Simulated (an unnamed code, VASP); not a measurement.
**SnTeS: VASP beside the unnamed code**

Aim: how closely do two programs agree when they are given the same cell, functional and k mesh? The structure shown is the start of the unnamed-code relaxation below; VASP solves that cell, so the two are compared at the walk's first step.

Calculated with the unnamed code; plane waves, with VASP 6.6.1 beside it; single point at LDA.

## Step 1: Starting point

The cell holds 3 atoms: 1 Sn, 1 S and 1 Te. Cell: a = 3.796 Å, b = 3.796 Å, c = 30.000 Å, α = 90.0°, β = 90.0°, γ = 120.0°. Vacuum lies along c.

## Step 2: unnamed code: relaxation, LDA

The unnamed code runs on its PAW soft_1 files.

The two programs are compared at the cell with which this relaxation starts, whose forces are those of its first step.

Input file input.yaml:

```yaml
crystal:
  lattice:
    - [3.7958163121, 0.0, 0.0]
    - [-1.8979081561, 3.2872733544, 0.0]
    - [0.0, 0.0, 30.0]
  atoms:
    - { symbol: Sn, position: [0.0, 0.0, 0.3374536117] }
    - { symbol: S, position: [0.3333333333, 0.6666666667, 0.3843047026] }
    - { symbol: Te, position: [0.6666666667, 0.3333333333, 0.2749083524] }
  periodic: [true, true, false]
kpoints:
  mp_grid: { grid: [12, 12, 1] }
hamiltonian:
  xc: lda
  pseudopotentials: { kind: paw, paw: { folder: soft_1 }, xc_functional: pbe }
scf:
  occupations: { method: gaussian, width: 0.1 }
output:
  forces: true
  stress: true
  eigenvalues: true
  write_density: true
  write_potential: true
  elf: true
  volumetric_format: npy
relax:
  adjacent_minimum: "off"
  f_tol: 0.005
  max_steps: 80
  cell: { stress_2d_tol: 0.02 }
```

Started as:

```bash
> dft run input.yaml --threads 8 --pin off --max-ram 16384MiB --backend cpu --events-out ev --progress --plain --runs-dir out
```

Some long numbers in the logs are rounded to 6 decimals here.

What it wrote:

```text
Engine: dft, aarch64-unknown-linux-gnu
Pseudopotentials: kind: paw
Pseudopotential: Sn, paw, valence charge 14, recommended cutoff 420 eV (normal), soft_1/Sn.paw
Pseudopotential: S, paw, valence charge 6, recommended cutoff 420 eV (normal), soft_1/S.paw
Pseudopotential: Te, paw, valence charge 16, recommended cutoff 420 eV (normal), soft_1/Te.paw
Functional definition: SPW92
  exchange = slater_x
  correlation = pw_c
Crystal: 3 atoms, lattice volume = 374.337 Å³
Basis set: ecut = 420 eV, 7301 PW (Γ)
Bands: 22, of which v1, the nominal top of the filled ones, is band 18 counted from 1 (17 counted from 0)
Symmetry: 6 space group operations
Space group: P3m1 (ITA 156), of the structure as read, at distance tolerance 7.2e-5 Å
k-points: 19 of 144 (time reversal used)
Non-local potential: Sn, projectors of the file, l = 0: 2, l = 1: 2, l = 2: 2, l = 3: 1
Non-local potential: S, projectors of the file, l = 0: 2, l = 1: 2, l = 2: 1
Non-local potential: Te, projectors of the file, l = 0: 2, l = 1: 2, l = 2: 2, l = 3: 1
PAW form: soft (Blöchl's): semilocal exchange-correlation on the pseudo side does not see the compensation charge
PAW frozen core: Sn, regenerated for the run's functional, and the local potential with it (the file was generated under x = pbe(κ = 0.804, μ = 0.219515), c = pbe(β = 0.066725))
PAW frozen core: S, regenerated for the run's functional, and the local potential with it (the file was generated under x = pbe(κ = 0.804, μ = 0.219515), c = pbe(β = 0.066725))
PAW frozen core: Te, regenerated for the run's functional, and the local potential with it (the file was generated under x = pbe(κ = 0.804, μ = 0.219515), c = pbe(β = 0.066725))
PAW one-centre angular grid: Sn, 590 points (default); XC on 64 Gauss nodes
PAW one-centre angular grid: S, 110 points (default); XC on 64 Gauss nodes
PAW one-centre angular grid: Te, 590 points (default); XC on 64 Gauss nodes
Initial density: superposition of atomic densities (neutral atoms: chi_scale 0, normalization atom)
Initial wavefunctions: pseudopotential atomic-orbital guess
Functional: x = slater, c = lda
SCF iter   1: F=—  HF=-13577.020340 eV  |F-HF|=—  |Δ(HF+E_count)|=         —  Δρ=1.30e-2  dr2=1.24e0  ethr=3.10e-3  ⟨swp⟩=15.9  Hψ=3712  notcnv=0
preconditioner: auto → LDOS  [insulator: Δε(μ)=0.124 eV  Ē_g=9.054 eV  σ=0.100 eV  W_gap=0.60  n_scr=16 (ndim 8)  ℏωp=7.7 eV  f_vac=0.753  D(μ)=1.23/eV (n_scr^D=6)  ε∞_Penn≈1.7  β→1.0]
SCF iter   2: F=—  HF=-13576.821006 eV  |F-HF|=—  |Δ(HF+E_count)|=   1.99e-1  Δρ=8.35e-3  dr2=6.00e-1  ethr=3.10e-3  ⟨swp⟩=3.9  Hψ=1031  notcnv=0
SCF iter   3: F=—  HF=-13576.699636 eV  |F-HF|=—  |Δ(HF+E_count)|=   1.21e-1  Δρ=1.39e-3  dr2=1.70e-2  ethr=1.67e-3  ⟨swp⟩=3.9  Hψ=939  notcnv=0
SCF iter   4: F=—  HF=-13576.697503 eV  |F-HF|=—  |Δ(HF+E_count)|=   2.13e-3  Δρ=3.65e-4  dr2=7.61e-4  ethr=4.73e-5  ⟨swp⟩=2.8  Hψ=834  notcnv=0
SCF iter   5: F=—  HF=-13576.697424 eV  |F-HF|=—  |Δ(HF+E_count)|=   7.96e-5  Δρ=1.02e-4  dr2=4.08e-5  ethr=2.11e-6  ⟨swp⟩=3.3  Hψ=877  notcnv=0
SCF iter   6: F=—  HF=-13576.697491 eV  |F-HF|=—  |Δ(HF+E_count)|=   6.76e-5  Δρ=3.03e-5  dr2=8.91e-6  ethr=1.13e-7  ⟨swp⟩=3.4  Hψ=897  notcnv=0
SCF iter   7: F=—  HF=-13576.697492 eV  |F-HF|=—  |Δ(HF+E_count)|=   6.95e-7  Δρ=6.23e-6  dr2=1.49e-7  ethr=2.48e-8  ⟨swp⟩=3.5  Hψ=809  notcnv=0
SCF iter   8: F=-13576.697492 eV  HF=-13576.697492 eV  |F-HF|=2.05e-8  |Δ(HF+E_count)|=   1.66e-7  Δρ=2.04e-6  dr2=3.24e-8  ethr=2.78e-10  ⟨swp⟩=20.9  Hψ=4724  notcnv=0
SCF 1 converged in 8 iterations: F = -13576.697492 eV  dr2 = 3.24e-8
  greatest PAW one-centre occupation: 0.999 electrons in one spin orbital (limit 2), on the Te atom at site 2 (counted from 0), in its partial waves of l = 2
relax step   1: F+E_penalty+E_count = -13576.69749215 eV  Δ(F+E_penalty+E_count) = +0.000e0 eV  max|allowed force component| = 3.484e-2 eV/Å  Δτ_max = 0.0000 Å  P = -0.043 N/m  Ω = 374.337 Å³  fix = [c, alpha, beta]  reactions: c -0.000 N/m  (8 SCF iters, dr2 threshold 1.00e-7 eV, accepted)
[...]
relax step   4: F+E_penalty+E_count = -13576.69779527 eV  Δ(F+E_penalty+E_count) = -1.759e-5 eV  max|allowed force component| = 1.103e-3 eV/Å  Δτ_max = 0.0004 Å  P = -0.006 N/m  Ω = 373.204 Å³  energy of the carried Pulay correction = +4.836e-5 eV  fix = [c, alpha, beta]  reactions: c -0.000 N/m  (4 SCF iters, dr2 threshold 4.76e-9 eV, accepted)
[...]
relax step   5: F+E_penalty+E_count = -13576.69774377 eV  Δ(F+E_penalty+E_count) = +5.149e-5 eV  max|allowed force component| = 1.074e-3 eV/Å  Δτ_max = 0.0000 Å  P = -0.006 N/m  Ω = 373.204 Å³  fix = [c, alpha, beta]  reactions: c -0.000 N/m  stress off target by 5.83e-3 N/m on what of the cell is left free  SCF on the basis re-selected at this cell (its energy is not comparable with the rows above)  (7 SCF iters)
basis re-selected at this cell: Δ(F+E_penalty+E_count) = +5.149e-5 eV, ΔP = -0.000 N/m vs the last step (what re-selecting the basis moved, of the pressure what is left beyond the Pulay correction that the steps carried, after the strain that the cell walked since its last selection, with what the two solves' SCF thresholds leave and, on support functions, any second-order correction that the steps lacked; it is no m [...]
WARN: The output density's exchange-correlation potential varies sharply where the density is thin. Do not read a vacuum level from v_tot or v_xc, or from such a field of the output density. On a cell that repeats whose density bears no net charge and no dipole along the vacuum's axis use v_es (v_loc + v_h of the components); under efield.dipole_correction with no amplitude use v_es + v_field, which holds any externa [...]
SCF converged after 7 iterations
Free energy (F): -13576.697744 eV
Harris-Foulkes:  -13576.697744 eV  (|F-HF|=3.64e-12)
Internal energy: -13576.689780 eV  (E = F + TS)
E sigma→0 (E₀):  -13576.693762 eV
Entropy (-TS):   -0.007964 eV (-2.655 meV/atom)
Fermi energy:    -5.280957 eV
--- Per-component energies (eV) ---
  E_band       = -862.198244
  E_kinetic    = 448.923263
  E_local      = -58852.872424  (includes V_loc(G=0)·N_el)
  E_nonlocal   = 256.918992
  E_hartree    = 29143.329293
  E_xc         = -334.605041
  E_vxc        = -265.970698  (∫ρ·V_xc dr)
  E_paw        = -9322.273898  (= ΣΔE_a)
  E_vpaw       = -735.856430  (= ΣTr[D̂ρ^β])
  E_aug_tail   = 0.000355  (compensation charges beyond the density's cutoff)
  E_ewald      = 25082.632950
  E_core_change = 1.256731  (= ΣΔE_core)
  E_smearing   = -0.007964  (= −TS)
  E_closure    = -0.000000  (closes the sum)
  Σ components = -13576.697744   (vs F -13576.697744, Δ=0.00e0)
--- Forces (eV/Å), atoms counted from 1 ---
  atom   1  Sn    -0.00000000     0.00000000     0.00113649
  atom   2  S      0.00000000     0.00000000    -0.00029537
  atom   3  Te     0.00000000     0.00000000    -0.00065511
  max |Σ_I F_I| component: 1.86e-4 eV/Å
--- 2D stress c σ (N/m, compression-positive) ---
       -0.005825      -0.000000       0.000000
       -0.000000      -0.005825      -0.000000
        0.000000      -0.000000      -0.000000
  P = ½ c Tr σ = -0.0058 N/m
--- Band table (eV; the first three rows and the last of 19) ---
  k-point 0: bands = [... 14 lower, -7.2258, -7.2258, -4.9492, -4.9492, -4.7734, -2.2794, -1.5960, -1.5960]
  k-point 1: bands = [... 14 lower, -7.4552, -7.3374, -5.6403, -5.0468, -4.3783, -2.0616 (-2.0616°), -1.6130, -1.4265]
  k-point 2: bands = [... 14 lower, -7.6172, -7.3756, -6.7581, -5.2822, -4.0514, -2.3239, -1.0499, -1.0235]
  k-point 18: bands = [... 14 lower, -9.5873, -9.5263, -7.3032, -6.7885, -4.7237, -1.5534, -0.9716, -0.2272]
  ° read free of the cell's end (the report's vacuum.weakly_bound_levels)
--- Relaxed structure (4 steps of the walk, 4 accepted, 1 SCFs on fresh bases) ---
  F+E_penalty+E_count = -13576.69774377 eV   max|allowed force component| = 1.074e-3 eV/Å   (the final SCF, on the basis selected at the relaxed cell)
  cell:  # Å, volume = 373.2043 Å³
    - [3.790071, 2.8823893248980507e-11, 0]
    - [-1.895036, 3.282298, 0]
    - [0, 0, 30.0]
  atoms:
    - { symbol: Sn, position: [0, 0, 0.337555] }
    - { symbol: S, position: [0.333333, 0.666667, 0.384464] }
    - { symbol: Te, position: [0.666667, 0.333333, 0.274648] }
```

Elapsed: 12 s, on 8 threads of Arm Neoverse V2, shared host; peak memory 0.87 GiB.

## Step 3: VASP: single point, LDA, start cell, pair 1

The same cell, functional (in two slightly different forms), mesh and smearing now go to VASP, with its own data sets.

Lines of VASP's logs that name or quote its potential files are left out.

Input file INCAR:

```
SYSTEM = SnTeS
PREC = Accurate
ENCUT = 400
EDIFF = 1E-06
NELM = 120
ISMEAR = 0
SIGMA = 0.1
LREAL = .FALSE.
ALGO = Normal
GGA = CA
NBANDS = 19
LORBIT = 11
LWAVE = .FALSE.
LCHARG = .FALSE.
ISIF = 2
LDIPOL = .TRUE.
IDIPOL = 3
DIPOL = 0.5 0.5 0.332
LVHAR = .TRUE.
LASPH = .TRUE.
GGA_COMPAT = .FALSE.
NELMDL = -8
KPAR = 2
```

Input file POSCAR:

```
SnTeS
1.0
    3.7958160000      0.0000000000      0.0000000000
   -1.8979080000      3.2872730000      0.0000000000
    0.0000000000      0.0000000000     30.0000000000
Sn S Te
1 1 1
Direct
    0.0000000000      0.0000000000      0.3374536000
    0.3333334347      0.6666668695      0.3843047000
    0.6666667174      0.3333334347      0.2749083667
```

Input file KPOINTS:

```
Automatic mesh
0
Gamma
12 12 1
0 0 0
```

The projector-augmented-wave data sets are Sn_d, S and Te (LDA family, release 64).

Started as:

```bash
> mpirun -np 2 vasp_std
```

What it wrote:

```text
[banner, memory and clock lines left out]
running    2 mpi-ranks, on    1 nodes
 distrk:  each k-point on    1 cores,    2 groups
 distr:  one band on    1 cores,    1 groups

 POSCAR found type information on POSCAR SnS Te
 POSCAR found :  3 types and       3 ions
 LDA part: xc-table for (Slater(with rela. corr.)+CA(PZ))
 , standard interpolation
 POSCAR, INCAR and KPOINTS ok, starting setup
 FFT: planning ... GRIDC
 FFT: planning ... GRID_SOFT
 FFT: planning ... GRID
 WAVECAR not read
 entering main loop
       N       E                     dE             d eps       ncg     rms          rms(c)
DAV:   1     0.161662656197E+03    0.16166E+03   -0.93518E+03   874   0.837E+02
DAV:   2     0.440012408230E+01   -0.15726E+03   -0.15422E+03   982   0.210E+02
DAV:   3    -0.131073315734E+02   -0.17507E+02   -0.17438E+02   936   0.813E+01
DAV:   4    -0.136049029891E+02   -0.49757E+00   -0.49666E+00  1039   0.166E+01
DAV:   5    -0.136160380598E+02   -0.11135E-01   -0.11135E-01  1111   0.218E+00
DAV:   6    -0.136161524721E+02   -0.11441E-03   -0.11441E-03  1059   0.201E-01
DAV:   7    -0.136161573355E+02   -0.48634E-05   -0.48635E-05  1127   0.373E-02
DAV:   8    -0.136161574030E+02   -0.67461E-07   -0.67845E-07   918   0.463E-03    0.803E+00
DAV:   9    -0.133139845800E+02    0.30217E+00   -0.11394E+00  1046   0.781E+00    0.510E+00
DAV:  10    -0.133108894425E+02    0.30951E-02   -0.78139E-01   894   0.467E+00    0.160E+00
DAV:  11    -0.132786632238E+02    0.32226E-01   -0.35445E-01   825   0.267E+00    0.472E-01
DAV:  12    -0.132759964684E+02    0.26668E-02   -0.27064E-02   901   0.995E-01    0.406E-01
DAV:  13    -0.132762356815E+02   -0.23921E-03   -0.69366E-03   924   0.415E-01    0.190E-01
DAV:  14    -0.132759604933E+02    0.27519E-03   -0.42958E-03   918   0.296E-01    0.118E-01
[...]
DAV:  21    -0.132763159787E+02   -0.64518E-04   -0.11557E-05   773   0.107E-02    0.856E-03
DAV:  22    -0.132763246355E+02   -0.86568E-05   -0.12693E-06   815   0.493E-03    0.732E-03
DAV:  23    -0.132763282302E+02   -0.35947E-05   -0.14914E-07   749   0.191E-03    0.463E-03
DAV:  24    -0.132763386572E+02   -0.10427E-04   -0.42638E-07   702   0.202E-03    0.463E-03
DAV:  25    -0.132763400572E+02   -0.14000E-05   -0.57403E-08   766   0.148E-03    0.308E-03
DAV:  26    -0.132763422371E+02   -0.21798E-05   -0.98437E-08   729   0.120E-03    0.169E-03
DAV:  27    -0.132763433967E+02   -0.11596E-05   -0.26765E-08   755   0.628E-04    0.158E-03
DAV:  28    -0.132763438130E+02   -0.41630E-06   -0.17166E-08   701   0.577E-04
   1 F= -.13276344E+02 E0= -.13272943E+02  d E =-.680227E-02
```

OUTCAR, selected parts (step 3):

```text
ion  position               nearest neighbor table
   1  0.000  0.000  0.337-   2 2.60   2 2.60   2 2.60   3 2.89   3 2.89   3 2.89
   2  0.333  0.667  0.384-   1 2.60   1 2.60   1 2.60
   3  0.667  0.333  0.275-   1 2.89   1 2.89   1 2.89

  LATTYP: Found a hexagonal cell.
 ALAT       =     3.7958160000
 C/A-ratio  =     7.9034389444

 Subroutine GETGRP returns: Found  6 space group operations
 (whereof  6 operations were pure point group operations)

The static configuration has the point symmetry C_3v.

 Found     19 irreducible k-points:

   k-points           NKPTS =     19   k-points in BZ     NKDIM =     19   number of bands    NBANDS=     19

   dimension x,y,z NGX =    28 NGY =   28 NGZ =  196
   dimension x,y,z NGXF=    56 NGYF=   56 NGZF=  392

   ENCUT  =  400.0 eV  29.40 Ry    5.42 a.u.   6.19  6.19 48.92*2*pi/ulx,y,z

   NELECT =      26.0000    total number of electrons

 k-points in reciprocal lattice and weights: Automatic mesh
   0.00000000  0.00000000  0.00000000       0.007
   0.08333333  0.00000000  0.00000000       0.042
   0.16666667  0.00000000  0.00000000       0.042
   0.25000000  0.00000000  0.00000000       0.042
   0.33333333  0.00000000  0.00000000       0.042
   0.41666667 -0.00000000  0.00000000       0.042
   0.50000000  0.00000000  0.00000000       0.021
   0.08333333  0.08333333  0.00000000       0.042
   0.16666667  0.08333333  0.00000000       0.083
[...]
0.33333333  0.25000000  0.00000000       0.083
   0.33333333  0.33333333  0.00000000       0.014

 dipolmoment           0.000000      0.000000      0.043672 electrons x Angstroem

 average (electrostatic) potential at core
       1-109.9914       2 -95.0134       3 -97.7795

 E-fermi :  -2.8593

 k-point     1 :       0.0000    0.0000    0.0000
  band No.  band energies     occupation
    ...
      7     -14.9187      2.00000
      8      -9.2364      2.00000
      9      -5.0498      2.00000
     10      -4.8147      2.00000
     11      -4.8147      2.00000
     12      -2.5513      0.00001
     13      -2.5513      0.00001
     14      -2.3358      0.00000
     15       0.1410      0.00000
     16       0.8102      0.00000
    ...

 k-point     2 :       0.0833    0.0000    0.0000
  band No.  band energies     occupation
    ...
      8      -9.2350      2.00000
      9      -5.2825      2.00000
     10      -5.0089      2.00000
     11      -4.9269      2.00000
     12      -3.2374      2.00000
     13      -2.6471      0.00270
     14      -1.9437      0.00000
     15       0.3523      0.00000
     16       0.8153      0.00000
     17       0.9815      0.00000
    ...

 k-point     3 :       0.1667    0.0000    0.0000
  band No.  band energies     occupation
    ...
      9      -6.1572      2.00000
     10      -5.2081      2.00000
     11      -4.9316      2.00000
     12      -4.3490      2.00000
     13      -2.8786      1.21550
     14      -1.6149      0.00000
     15       0.0972      0.00000
     16       1.3641      0.00000
     17       1.4129      0.00000
     18       2.1706      0.00000
    ...

  Total        0.0047320      0.0047320      0.1095305     -0.0000000     -0.0000000      0.0000000
  in kB        0.0202533      0.0202533      0.4687954     -0.0000000     -0.0000000      0.0000000
  external PRESSURE =       0.1697673 kB  Pullay stress =       0.0000000 kB

  energy-cutoff  :      400.00
  volume of cell :      374.34
      direct lattice vectors                 reciprocal lattice vectors
     3.795816000  0.000000000  0.000000000     0.263447965  0.152101757  0.000000000
    -1.897908000  3.287273000  0.000000000     0.000000000  0.304203515  0.000000000
     0.000000000  0.000000000 30.000000000     0.000000000  0.000000000  0.033333333

 POSITION                                       TOTAL-FORCE (eV/Angst)
 -----------------------------------------------------------------------------------
      0.00000      0.00000     10.12361        -0.000000      0.000000      0.028756
     -0.00000      2.19152     11.52914         0.000000     -0.000000      0.023951
      1.89791      1.09576      8.24725        -0.000000      0.000000     -0.052707
 -----------------------------------------------------------------------------------
    total drift:                               -0.000000     -0.000442     -0.002391

  FREE ENERGIE OF THE ION-ELECTRON SYSTEM (eV)
  ---------------------------------------------------
  free  energy   TOTEN  =       -13.2763438130 eV

  energy  without entropy=      -13.2695415454  energy(sigma->0) =      -13.27294268

 vacuum level on the upper side and lower side of the slab         2.750         2.117

 total charge
# of ion       s       p       d       tot
------------------------------------------
    1        1.113   1.038  10.095  12.246
    2        1.365   2.294   0.000   3.658
    3        1.408   1.965   0.035   3.408
--------------------------------------------------
tot          3.886   5.297  10.130  19.313

[... 3 further parts left out ...]
```

The run ends at a pressure of 0.02 GPa, with forces up to 0.053 eV/Å.

[end of part 1 of 2]

[Lines on the potential files, build, host, timing and source positions are cut from VASP's logs without a mark.]

[Logs are printed without paths, hosts, clocks, repeated set-up lines and the standing remarks that a program may print on its own settings, such as how far it seeks lower states.]

[Hosts, paths, dates, database ids (printed as entryN), source tags and the programs' standing remarks are cut or masked in the printed files.]
